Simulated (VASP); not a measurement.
Crystal: KSi4I3.

```
K Si I
1.0
     7.65650    0.00000    0.00000
     0.00000    7.65650    0.00000
     0.00000    0.00000    7.65650
K Si I
1 4 3
Direct
  0.00000 0.00000 0.00000
  0.50000 0.00000 0.00000
  0.00000 0.50000 0.00000
  0.00000 0.00000 0.50000
  0.50000 0.50000 0.50000
  0.00000 0.50000 0.50000
  0.50000 0.00000 0.50000
  0.50000 0.50000 0.00000
```

The cell was built from a structure type or drawn by symmetry, and may not be a known phase.

| Property | Result |
| --- | --- |
| Program | VASP 6.6.1 |
| Task | relaxation of cell and atoms |
| Functional | PBE |
| Potentials or basis | VASP PAW PBE potentials, release 64 (K_sv, Si, I) |
| Cutoff | 600 eV |
| k mesh | 2 × 2 × 2 |
| Occupations | gaussian, width 0.1 eV |
| Spin | no spin polarisation |

At the start: pressure -3.6 GPa; volume 56.11 Å³/atom.

**Question.** Where does the relaxation end?

**Answer.** Over 6 steps the energy falls by 431.6 meV/atom and the volume is 32.94 Å³/atom (-41.3 %); space group Pm-3m (No. 221, to 0.1 Å) before and after.

The path:
```tsv
step	energy change (eV)	largest force (eV/Å)	pressure (GPa)	volume (Å³)
1	0.0000	0.0000	-3.59	448.84
2	-1.7654	0.0000	-3.65	372.11
3	-1.5631	0.0000	11.71	195.23
4	-3.2065	0.0000	-2.05	297.25
5	-3.4384	0.0000	0.65	254.81
6	-3.4529	0.0000	-0.09	263.49
```

Final structure:
```
CELL_PARAMETERS angstrom
6.41095 0.00000 0.00000
0.00000 6.41095 0.00000
0.00000 0.00000 6.41095
ATOMIC_POSITIONS crystal
K 0.00000 0.00000 0.00000
Si 0.50000 0.00000 0.00000
Si 0.00000 0.50000 0.00000
Si 0.00000 0.00000 0.50000
Si 0.50000 0.50000 0.50000
I 0.00000 0.50000 0.50000
I 0.50000 0.00000 0.50000
I 0.50000 0.50000 0.00000
```

Caveat: the k points lie up to 0.49 Å⁻¹ apart in the final cell, too coarse for converged energies and pressures of a metal; the volume moved by over 15 % at a fixed basis, so the end points are rough.

The PBE cell relaxation behind this (8 atoms in its input) took 11 min of wall time on one MPI rank of Intel Xeon Platinum 8259CL (Skylake/Cascade Lake). The command was `mpirun -np 1 vasp_std > vasp.out`. The host was shared with other jobs.

A closer look at the VASP input:

There is a warning in the output of the VASP run above:

```
Your highest band is occupied at some k-points! Unless you are
performing a calculation for an insulator or semiconductor, without
unoccupied bands, you have included TOO FEW BANDS!! Please increase
the parameter NBANDS in file INCAR to ensure that the highest band
is unoccupied at all k-points. It is always recommended to include
a few unoccupied bands to accelerate the convergence of
molecular-dynamics runs (even for insulators or semiconductors),
since the presence of unoccupied bands improves wavefunction
prediction and helps to suppress 'band-crossings'.
```

With 28 bands the highest one wasn't always empty. A run without an empty band can't tell whether further states should be occupied, and if they should, its results are off.

The run was repeated with this line in the INCAR, and nothing else changed:

```
NBANDS = 40
```

The warning no longer appears.

|  | first run | second run |
| --- | --- | --- |
| relaxed volume per atom (Å³) | 32.94 | 32.81 |
| relaxed length of the first cell vector (Å) | 6.411 | 6.403 |

Here the values hardly move, which could only be known by checking. The table's cell vectors are those of the input file, which needn't be the axes named or drawn above.

Both runs used VASP 6.6.1, the later one in a build with local bug fixes. The second took 9.9 min on one core of an Intel Xeon 6975P-C, on a shared host.
